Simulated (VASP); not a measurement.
# Moments of Cr2CdS4 at several levels of theory, part 2 of 2

Aim: the magnetic moments of Cr2CdS4 at several levels of theory. The starting structure is a measured crystal structure from the Crystallography Open Database. The reference starts from ferromagnetic moments.

VASP 6.6.1.

Results so far: PBEsol 2.92 μB on Cr; LDA 2.86 μB on Cr.

**4. Run with PBE**

Level of this step: PBE, spin-polarised from a ferromagnetic start; plane waves and PAW (Cd, Cr_pv, S) (VASP).

PBE, the usual starting point, adds the gradient of the density.

Contents of INCAR:

```
SYSTEM = Cr2CdS4
PREC = Accurate
ENCUT = 400
EDIFF = 1E-06
NELM = 150
ISMEAR = 0
SIGMA = 0.03
LREAL = .FALSE.
ALGO = Normal
GGA = PE
NBANDS = 81
ISPIN = 2
MAGMOM = 0 0 3 3 3 3 0 0 0 0 0 0 0 0
LMAXMIX = 4
LORBIT = 11
LWAVE = .FALSE.
LCHARG = .FALSE.
KPAR = 8
```

Contents of POSCAR:

```
Cr2CdS4
1.0
    0.0000000000      5.1087000000      5.1087000000
    5.1087000000      0.0000000000      5.1087000000
    5.1087000000      5.1087000000      0.0000000000
Cd Cr S
2 4 8
Direct
    0.7500000000      0.7500000000      0.7500000000
    0.5000000000      0.5000000000      0.5000000000
    0.1250000000      0.6250000000      0.1250000000
    0.1250000000      0.1250000000      0.6250000000
    0.6250000000      0.1250000000      0.1250000000
    0.1250000000      0.1250000000      0.1250000000
    0.3607000000      0.3607000000      0.9179000000
    0.8893000000      0.3321000000      0.8893000000
    0.3607000000      0.3607000000      0.3607000000
    0.3321000000      0.8893000000      0.8893000000
    0.3607000000      0.9179000000      0.3607000000
    0.8893000000      0.8893000000      0.3321000000
    0.9179000000      0.3607000000      0.3607000000
    0.8893000000      0.8893000000      0.8893000000
```

Contents of KPOINTS:

```
Automatic mesh
0
Gamma
4 4 4
0 0 0
```

The projector-augmented-wave data sets are Cd, Cr_pv and S (PBE family, release 64).

Command:

```bash
$ mpirun -np 8 vasp_std
```

The log of the run:

```text
[banner, memory and clock lines left out]
running    8 mpi-ranks, on    1 nodes
[...]
[... a notice as in an earlier step ...]

 LDA part: xc-table for (Slater+PW92), standard interpolation
 POSCAR, INCAR and KPOINTS ok, starting setup
[...]
entering main loop
       N       E                     dE             d eps       ncg     rms          rms(c)
DAV:   1     0.107736958463E+04    0.10774E+04   -0.53316E+04  2904   0.120E+03
DAV:   2     0.155218650892E+02   -0.10618E+04   -0.10034E+04  2736   0.363E+02
DAV:   3    -0.875580101470E+02   -0.10308E+03   -0.10069E+03  3160   0.114E+02
DAV:   4    -0.907099362926E+02   -0.31519E+01   -0.31387E+01  3048   0.193E+01
[...]
DAV:  16    -0.821435537412E+02   -0.33708E-05   -0.50075E-06  2740   0.677E-03    0.673E-03
DAV:  17    -0.821435559933E+02   -0.22521E-05   -0.20545E-06  2282   0.543E-03    0.346E-03
DAV:  18    -0.821435561532E+02   -0.15992E-06   -0.46379E-07  1734   0.221E-03
   1 F= -.82143556E+02 E0= -.82143556E+02  d E =-.443719E-23  mag=    12.0000
```

Wall time 3.3 min (8 MPI ranks of AMD EPYC 7R43, shared host); peak memory 3.8 GiB.

Parts of OUTCAR (step 4):

```text
  Total        2.8964337      2.8964337      2.8964337      0.0000000      0.0000000      0.0000000
  in kB       17.4025538     17.4025538     17.4025538      0.0000000      0.0000000      0.0000000
  external PRESSURE =      17.4025538 kB  Pullay stress =       0.0000000 kB

 POSITION                                       TOTAL-FORCE (eV/Angst)
 -----------------------------------------------------------------------------------
      7.66305      7.66305      7.66305        -0.000000     -0.000000     -0.000000
      5.10870      5.10870      5.10870        -0.000000     -0.000000     -0.000000
      3.83152      1.27717      3.83152        -0.000000     -0.000000     -0.000000
      3.83152      3.83152      1.27717        -0.000000     -0.000000     -0.000000
      1.27717      3.83152      3.83152        -0.000000     -0.000000     -0.000000
      1.27717      1.27717      1.27717        -0.000000     -0.000000     -0.000000
      6.53198      6.53198      3.68542         0.283173      0.283173     -0.283173
      6.23977      9.08633      6.23977        -0.283173      0.283173     -0.283173
      3.68542      3.68542      3.68542        -0.283173     -0.283173     -0.283173
      9.08633      6.23977      6.23977         0.283173     -0.283173     -0.283173
      6.53198      3.68542      6.53198         0.283173     -0.283173      0.283173
      6.23977      6.23977      9.08633        -0.283173     -0.283173      0.283173
      3.68542      6.53198      6.53198        -0.283173      0.283173      0.283173
      9.08633      9.08633      9.08633         0.283173      0.283173      0.283173
 -----------------------------------------------------------------------------------
    total drift:                                0.000000      0.000000      0.000000

  FREE ENERGIE OF THE ION-ELECTRON SYSTEM (eV)
  ---------------------------------------------------
  free  energy   TOTEN  =       -82.1435561532 eV

  energy  without entropy=      -82.1435561532  energy(sigma->0) =      -82.14355615

 magnetization (x)
# of ion       s       p       d       tot
------------------------------------------
    1        0.015   0.015  -0.003   0.027
    2        0.015   0.015  -0.003   0.027
    3        0.043   0.041   2.853   2.937
    4        0.043   0.041   2.853   2.937
    5        0.043   0.041   2.853   2.937
    6        0.043   0.041   2.853   2.937
    7       -0.005  -0.074   0.000  -0.079
    8       -0.005  -0.074   0.000  -0.079
    9       -0.005  -0.074   0.000  -0.079
   10       -0.005  -0.074   0.000  -0.079
   11       -0.005  -0.074   0.000  -0.079
   12       -0.005  -0.074   0.000  -0.079
   13       -0.005  -0.074   0.000  -0.079
   14       -0.005  -0.074   0.000  -0.079
--------------------------------------------------
tot          0.159  -0.395  11.408  11.172

[... 2 parts as in an earlier step ...]

[... 1 further part left out ...]
[key lines of the parts left out:]
E-fermi :   4.8781
```

PBE: the moments inside the Cr spheres have a mean size of 2.94 μB, and the cell carries 12.00 μB, with a gap of 0.44 eV on the mesh.

**5. Run with r2SCAN**

r2SCAN adds the kinetic-energy density, costs more than a GGA and is run with LASPH.

INCAR: that of step 4 with these lines changed.

```diff
@@ -9,3 +9,4 @@
 ALGO = Normal
-GGA = PE
+METAGGA = R2SCAN
+LASPH = .TRUE.
 NBANDS = 81
```

POSCAR is that of step 4.

KPOINTS is that of step 4.

Command:

```bash
$ mpirun -np 8 vasp_std
```

The log of the run:

```text
[banner, memory and clock lines left out]
running    8 mpi-ranks, on    1 nodes
[...]
[... a notice as in an earlier step ...]

 [... a notice as in an earlier step ...]

 LDA part: xc-table for (None), standard interpolation
 POSCAR, INCAR and KPOINTS ok, starting setup
[...]
entering main loop
       N       E                     dE             d eps       ncg     rms          rms(c)
DAV:   1     0.996040407376E+03    0.99604E+03   -0.54351E+04  2904   0.123E+03
DAV:   2    -0.102890763731E+03   -0.10989E+04   -0.10399E+04  2752   0.373E+02
DAV:   3    -0.208588208502E+03   -0.10570E+03   -0.10343E+03  3184   0.118E+02
DAV:   4    -0.211835832549E+03   -0.32476E+01   -0.32341E+01  3032   0.200E+01
[...]
DAV:  19    -0.178523233414E+03   -0.42615E-05   -0.14994E-07  1514   0.152E-03    0.183E-03
DAV:  20    -0.178523231367E+03    0.20472E-05   -0.30231E-08  1514   0.730E-04    0.886E-04
DAV:  21    -0.178523230741E+03    0.62630E-06   -0.10570E-08  1506   0.387E-04
   1 F= -.17852323E+03 E0= -.17852323E+03  d E =-.128437E-11  mag=    12.0000
```

Elapsed: 11 min, on 8 MPI ranks; peak memory 4.1 GiB; 1.5 h of CPU time.

From OUTCAR (step 5):

```text
  Total        2.2996381      2.2996381      2.2996381      0.0000000      0.0000000     -0.0000000
  in kB       13.8168451     13.8168451     13.8168451      0.0000000      0.0000000     -0.0000000
  external PRESSURE =      13.8168451 kB  Pullay stress =       0.0000000 kB

 POSITION                                       TOTAL-FORCE (eV/Angst)
 -----------------------------------------------------------------------------------
      7.66305      7.66305      7.66305         0.000000      0.000000      0.000000
      5.10870      5.10870      5.10870         0.000000      0.000000      0.000000
      3.83152      1.27717      3.83152         0.000000      0.000000      0.000000
      3.83152      3.83152      1.27717         0.000000      0.000000      0.000000
      1.27717      3.83152      3.83152         0.000000      0.000000      0.000000
      1.27717      1.27717      1.27717         0.000000      0.000000      0.000000
      6.53198      6.53198      3.68542         0.152383      0.152383     -0.152383
      6.23977      9.08633      6.23977        -0.152383      0.152383     -0.152383
      3.68542      3.68542      3.68542        -0.152383     -0.152383     -0.152383
      9.08633      6.23977      6.23977         0.152383     -0.152383     -0.152383
      6.53198      3.68542      6.53198         0.152383     -0.152383      0.152383
      6.23977      6.23977      9.08633        -0.152383     -0.152383      0.152383
      3.68542      6.53198      6.53198        -0.152383      0.152383      0.152383
      9.08633      9.08633      9.08633         0.152383      0.152383      0.152383
 -----------------------------------------------------------------------------------
    total drift:                                0.000000      0.000000      0.000000

  FREE ENERGIE OF THE ION-ELECTRON SYSTEM (eV)
  ---------------------------------------------------
  free  energy   TOTEN  =      -178.5232307410 eV

  energy  without entropy=     -178.5232307410  energy(sigma->0) =     -178.52323074

 magnetization (x)
# of ion       s       p       d       tot
------------------------------------------
    1        0.013   0.015  -0.005   0.023
    2        0.013   0.015  -0.005   0.023
    3        0.068   0.044   2.907   3.019
    4        0.068   0.044   2.907   3.019
    5        0.068   0.044   2.907   3.019
    6        0.068   0.044   2.907   3.019
    7       -0.006  -0.081   0.000  -0.087
    8       -0.006  -0.081   0.000  -0.087
    9       -0.006  -0.081   0.000  -0.087
   10       -0.006  -0.081   0.000  -0.087
   11       -0.006  -0.081   0.000  -0.087
   12       -0.006  -0.081   0.000  -0.087
   13       -0.006  -0.081   0.000  -0.087
   14       -0.006  -0.081   0.000  -0.087
--------------------------------------------------
tot          0.248  -0.442  11.620  11.426

[... 2 parts as in an earlier step ...]

[... 1 further part left out ...]
[key lines of the parts left out:]
E-fermi :   4.3357
```

r2SCAN: the moments inside the Cr spheres have a mean size of 3.02 μB, and the cell carries 12.00 μB, with a gap of 1.28 eV on the mesh.

**6. Run with PBEsol from an antiferromagnetic start**

INCAR: that of step 5 with these lines changed.

```diff
@@ -9,7 +9,6 @@
 ALGO = Normal
-METAGGA = R2SCAN
-LASPH = .TRUE.
+GGA = PS
 NBANDS = 81
 ISPIN = 2
-MAGMOM = 0 0 3 3 3 3 0 0 0 0 0 0 0 0
+MAGMOM = 0 0 3 -3 3 -3 0 0 0 0 0 0 0 0
 LMAXMIX = 4
```

POSCAR is that of step 5.

KPOINTS is that of step 5.

Command:

```bash
$ mpirun -np 8 vasp_std
```

The log of the run:

```text
[banner, memory and clock lines left out]
running    8 mpi-ranks, on    1 nodes
[...]
[... a notice as in an earlier step ...]

 [... a notice as in an earlier step ...]

 LDA part: xc-table for (Slater+PW92), standard interpolation
 POSCAR, INCAR and KPOINTS ok, starting setup
[...]
entering main loop
       N       E                     dE             d eps       ncg     rms          rms(c)
DAV:   1     0.105859280161E+04    0.10586E+04   -0.52917E+04  4748   0.120E+03
DAV:   2     0.929414133551E+01   -0.10493E+04   -0.99553E+03  4439   0.362E+02
DAV:   3    -0.936806978253E+02   -0.10297E+03   -0.10047E+03  5270   0.114E+02
DAV:   4    -0.968806663349E+02   -0.32000E+01   -0.31893E+01  4990   0.190E+01
[...]
DAV:  15    -0.876990534435E+02   -0.52029E-05   -0.22605E-05  5344   0.161E-02    0.168E-02
DAV:  16    -0.876990561200E+02   -0.26765E-05   -0.28635E-06  4040   0.612E-03    0.883E-03
DAV:  17    -0.876990569550E+02   -0.83498E-06   -0.17978E-06  3776   0.604E-03
   1 F= -.87699057E+02 E0= -.87699057E+02  d E =-.669192E-33  mag=    -0.0000
```

Run time: 5.2 min. Hardware: 8 MPI ranks; peak memory 4.2 GiB; 41 min of CPU time.

OUTCAR, selected parts (step 6):

```text
  Total       -4.6023133     -4.6023133     -4.3160809      0.0000000      0.0000000      0.0000000
  in kB      -27.6519374    -27.6519374    -25.9321761      0.0000000      0.0000000      0.0000000
  external PRESSURE =     -27.0786837 kB  Pullay stress =       0.0000000 kB

 POSITION                                       TOTAL-FORCE (eV/Angst)
 -----------------------------------------------------------------------------------
      7.66305      7.66305      7.66305         0.000000     -0.000000      0.000000
      5.10870      5.10870      5.10870         0.000000     -0.000000      0.000000
      3.83152      1.27717      3.83152         0.000000     -0.000000      0.000000
      3.83152      3.83152      1.27717         0.000000     -0.000000      0.000000
      1.27717      3.83152      3.83152         0.000000     -0.000000      0.000000
      1.27717      1.27717      1.27717         0.000000     -0.000000      0.000000
      6.53198      6.53198      3.68542         0.288821      0.288821     -0.245584
      6.23977      9.08633      6.23977        -0.288821      0.288821     -0.245584
      3.68542      3.68542      3.68542        -0.288821     -0.288821     -0.245584
      9.08633      6.23977      6.23977         0.288821     -0.288821     -0.245584
      6.53198      3.68542      6.53198         0.288821     -0.288821      0.245584
      6.23977      6.23977      9.08633        -0.288821     -0.288821      0.245584
      3.68542      6.53198      6.53198        -0.288821      0.288821      0.245584
      9.08633      9.08633      9.08633         0.288821      0.288821      0.245584
 -----------------------------------------------------------------------------------
    total drift:                                0.000000      0.000000      0.000000

  FREE ENERGIE OF THE ION-ELECTRON SYSTEM (eV)
  ---------------------------------------------------
  free  energy   TOTEN  =       -87.6990569550 eV

  energy  without entropy=      -87.6990569550  energy(sigma->0) =      -87.69905695

 magnetization (x)
# of ion       s       p       d       tot
------------------------------------------
    1        0.000   0.000   0.000   0.000
    2        0.000   0.000   0.000   0.000
    3        0.018   0.025   2.761   2.804
    4       -0.018  -0.025  -2.761  -2.804
    5        0.018   0.025   2.761   2.804
    6       -0.018  -0.025  -2.761  -2.804
    7       -0.002  -0.024   0.000  -0.026
    8        0.002   0.024   0.000   0.026
    9       -0.002  -0.024   0.000  -0.026
   10        0.002   0.024   0.000   0.026
   11        0.002   0.024   0.000   0.026
   12       -0.002  -0.024   0.000  -0.026
   13        0.002   0.024   0.000   0.026
   14       -0.002  -0.024   0.000  -0.026
--------------------------------------------------
tot          0.000   0.000  -0.000  -0.000

[... 1 part as in an earlier step ...]

[... 2 further parts left out ...]
[key lines of the parts left out:]
E-fermi :   4.8137
```

PBEsol from an antiferromagnetic start: the moments inside the Cr spheres have a mean size of 2.80 μB, and the cell carries 0.00 μB, with a gap of 0.85 eV on the mesh. Against the ferromagnetic start the energy is +13.1 meV an atom.

**7. Comparison**

```csv
run,mean size of the moment on Cr (μB),cell (μB),gap on the mesh (eV),core minutes
PBEsol,2.92,12.0,0.32,26.4
LDA,2.86,11.99,0.05,20.9
PBE,2.94,12.0,0.44,26.5
r2SCAN,3.02,12.0,1.28,91.5
PBEsol from an antiferromagnetic start,2.8,0.0,0.85,41.3
```

Core minutes are wall time times ranks of the run shown, on a shared host.

**8. Outcome**

| Item | Value |
| --- | --- |
| mean size of the moment on Cr, PBEsol | 2.92 μB |
| mean size of the moment on Cr, LDA | 2.86 μB |
| mean size of the moment on Cr, PBE | 2.94 μB |
| mean size of the moment on Cr, r2SCAN | 3.02 μB |
| mean size of the moment on Cr, PBEsol from an antiferromagnetic start | 2.80 μB |

In words: From the same magnetic start, the Cr moment of Cr2CdS4 lies between 2.86 μB (LDA) and 3.02 μB (r2SCAN). With PBEsol the ferromagnetic start ends lower, by 13.1 meV an atom. LASPH is on in some of these runs and off in others, which adds a little to the differences. Orbital moments aren't included. Moments are counted inside the PAW spheres, so the part between the atoms is missing from them. The magnetic order was set by hand and not searched for; longer or canted orders weren't tried. The orders are compared on one fixed geometry, and relaxing each could change the distance or its sign. Further runs on this material are not shown.

**A fault in the set-up: LASPH was left off**

The input of the single point in step 6 doesn't set LASPH, which is off by default. Inside the PAW spheres, exchange and correlation then miss part of what the density's non-spherical shape contributes. That usually matters most for d and f shells, such as those of Cr, and VASP doesn't warn of it.

The rerun turns LASPH on. Its thresholds are tighter too, and the first input is also run with tightened thresholds, to tell their effect from the setting's. Changes to INCAR:

```diff
-EDIFF = 1E-06
+EDIFF = 1E-08
-NELM = 150
+NELM = 300
+LASPH = .TRUE.
```

Started by `mpirun -np 8 vasp_std`, it ends with:

```text
DAV:  20    -0.878381224415E+02    0.11503E-07   -0.94545E-09  3120   0.440E-04    0.294E-04
DAV:  21    -0.878381224531E+02   -0.11605E-07   -0.27039E-09  2800   0.245E-04    0.101E-04
DAV:  22    -0.878381224519E+02    0.12351E-08   -0.64704E-10  2808   0.812E-05
   1 F= -.87838122E+02 E0= -.87838122E+02  d E =-.352113E-37  mag=    -0.0000
```

The runs side by side:

| run | LASPH | gap (eV) | pressure (GPa) | largest atomic moment (μB) | largest force (eV/Å) | wall time |
| --- | --- | --- | --- | --- | --- | --- |
| first run | off | 0.851 | -2.71 | 2.804 | 0.477 | 5.2 min |
| tighter thresholds | off | 0.851 | -2.71 | 2.804 | 0.476 | 1.9 min |
| rerun | on | 0.917 | -2.71 | 2.790 | 0.475 | 1.9 min |

The first run was on 8 MPI ranks of AMD EPYC 7R43 (Zen 3), shared host. The new runs used another build of VASP 6.6.1, on 8 MPI ranks of AMD EPYC (Zen 3) in a virtual machine, shared host.

Other runs of this study shared this setting, and were rerun too:

| run | quantity | first | rerun | wall time, on various hosts |
| --- | --- | --- | --- | --- |
| PBEsol single point, 4×4×4 mesh, first cell vector 7.225 Å, ENCUT 400 eV, MAGMOM 0 0 3 3 3 3 0 0 0 0 0 0 0 0, SIGMA 0.05 eV | moment of the cell (μB) | 12.000 | 12.000 | 2.8 min (8 ranks) → 57 s (8 ranks) |
|  | largest atomic moment (μB) | 2.922 | 2.909 |  |
| PBEsol single point, 4×4×4 mesh, first cell vector 7.225 Å, ENCUT 400 eV, MAGMOM 0 0 3 3 3 3 0 0 0 0 0 0 0 0, SIGMA 0.03 eV | moment of the cell (μB) | 12.000 | 12.000 | 3.3 min (8 ranks) → 78 s (8 ranks) |
|  | largest atomic moment (μB) | 2.922 | 2.909 |  |
| LDA single point, 4×4×4 mesh, first cell vector 7.225 Å, ENCUT 400 eV, MAGMOM 0 0 3 3 3 3 0 0 0 0 0 0 0 0, SIGMA 0.03 eV | moment of the cell (μB) | 11.988 | 11.989 | 2.6 min (8 ranks) → 62 s (8 ranks) |
|  | largest atomic moment (μB) | 2.858 | 2.858 |  |
| PBE single point, 4×4×4 mesh, first cell vector 7.225 Å, ENCUT 400 eV, MAGMOM 0 0 3 3 3 3 0 0 0 0 0 0 0 0, SIGMA 0.03 eV (step 4), with tighter thresholds too in the rerun | gap (eV) | 0.438 | 0.481 | 3.3 min (8 ranks) → 67 s (8 ranks) |
|  | largest atomic moment (μB) | 2.937 | 2.913 |  |
| PBEsol cell relaxation, 4×4×4 mesh, first cell vector 7.225 Å, ENCUT 450 eV, MAGMOM 0 0 3 3 3 3 0 0 0 0 0 0 0 0, SIGMA 0.03 eV | moment of the cell (μB) | 12.000 | 12.000 | 13 min (8 ranks) → 3.1 min (8 ranks) |
| PBEsol single point, 4×4×4 mesh, first cell vector 7.178 Å, ENCUT 400 eV, MAGMOM 0 0 3 3 3 3 0 0 0 0 0 0 0 0, SIGMA 0.03 eV | moment of the cell (μB) | 12.000 | 12.000 | 1.8 min (8 ranks) → 93 s (8 ranks) |
| PBEsol single point, 2×2×2 mesh, first cell vector 7.225 Å, ENCUT 400 eV, MAGMOM 0 0 3 3 3 3 0 0 0 0 0 0 0 0, SIGMA 0.03 eV, with tighter thresholds too in the rerun | moment of the cell (μB) | 12.000 | 12.000 | 26 s (8 ranks) → 31 s (8 ranks) |
| PBEsol single point, 6×6×6 mesh, first cell vector 7.225 Å, ENCUT 400 eV, MAGMOM 0 0 3 3 3 3 0 0 0 0 0 0 0 0, SIGMA 0.03 eV | moment of the cell (μB) | 12.000 | 12.000 | 2.3 min (8 ranks) → 2.3 min (8 ranks) |
|  | largest atomic moment (μB) | 2.922 | 2.908 |  |
| PBEsol single point, 4×4×4 mesh, first cell vector 7.225 Å, ENCUT 550 eV, MAGMOM 0 0 3 3 3 3 0 0 0 0 0 0 0 0, SIGMA 0.03 eV | moment of the cell (μB) | 12.000 | 12.000 | 2.4 min (8 ranks) → 2.5 min (8 ranks) |
|  | largest atomic moment (μB) | 2.923 | 2.909 |  |

These results rest on several runs, and are worked out again with the rerun of each one that had the fault:

| result | first | from the reruns | change |
| --- | --- | --- | --- |
| energy of the antiparallel start less the parallel one, PBEsol (meV/atom) | 13.1 | 12.2 | -0.9 |

The gap goes from 0.851 to 0.917 eV (+7.7 %). These values supersede the first ones. Other numbers and conclusions above still rest on the first settings, and may be off too.

[Lines on the potential files, build, host, timing and source positions are cut from VASP's logs without a mark.]

[Logs are printed without paths, hosts, clocks, repeated set-up lines and the standing remarks that a program may print on its own settings, such as how far it seeks lower states.]

[Hosts, paths, dates, database ids (printed as entryN), source tags and the programs' standing remarks are cut or masked in the printed files.]
